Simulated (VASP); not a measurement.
Crystal: MgO (Periclase).

```xyz
2
Lattice="0.0000 2.1071 2.1071 2.1071 0.0000 2.1071 2.1071 2.1071 0.0000" Properties=species:S:1:pos:R:3 pbc="T T T"
Mg    0.0000    0.0000    0.0000
O     2.1071    2.1071    2.1071
```

Base run:

```yaml
Program: VASP 6.6.1
Functional: LDA
Potentials_or_basis: VASP PAW LDA potentials, release 64 (Mg_sv, O)
Cutoff: 600 eV
k_mesh: 10 × 10 × 10
Occupations: gaussian, width 0.02 eV
Spin: no spin polarisation
```

Its results: band gap on the k mesh 4.67 eV, direct; pressure -6.0 GPa.

The run is repeated on the same cell with these changes: potentials or basis from VASP PAW LDA potentials, release 64 (Mg_sv, O) to VASP PAW LDA potentials, release 64 (Mg, O); cutoff from 600 eV to 520 eV; further incar settings from ALGO = Normal; EDIFF = 1e-06; NBANDS = 15 to ALGO = Normal; EDIFF = 1e-06; NBANDS = 11; valence electrons from 16 to 8. What comes out?

Band gap on the k mesh 4.64 eV, direct; pressure -7.9 GPa.

Caveats: the cutoff is under 1.25 times the usual one of these potentials, so pressure, stress and relaxed cells hold a basis-set (Pulay) error (some runs).


Checking the settings:

A setting needs another look in one of the VASP runs behind these results (MgO, LDA, 10×10×10 mesh, Mg_sv). ENCUT = 600 eV leaves little margin over the default cutoff (ENMAX) of the Mg_sv potential. An incomplete basis shows most in the stress, where it acts as a false pressure (Pulay stress), and so also in a relaxed cell. The usual choice for stresses is about 1.3 times the largest ENMAX.

The run was repeated with this line in the INCAR, all else as before:

```
ENCUT = 650
```

|  | first run | second run |
| --- | --- | --- |
| pressure (GPa) | -6.01 | -6.38 |
| gap on the k mesh (eV) | 4.67 | 4.66 |

With the change the pressure falls by 0.37 GPa. As far as this setting goes, the second run's values are the better ones. The other settings and the input cell are as before, and weren't tested.

Both runs used VASP 6.6.1, the later one in a build with local bug fixes that don't change this comparison. The second took 5.4 s on one core of an Intel Xeon 6975P-C, on a shared host.

The runs were launched with `mpirun -np 1 vasp_std > vasp.out`.
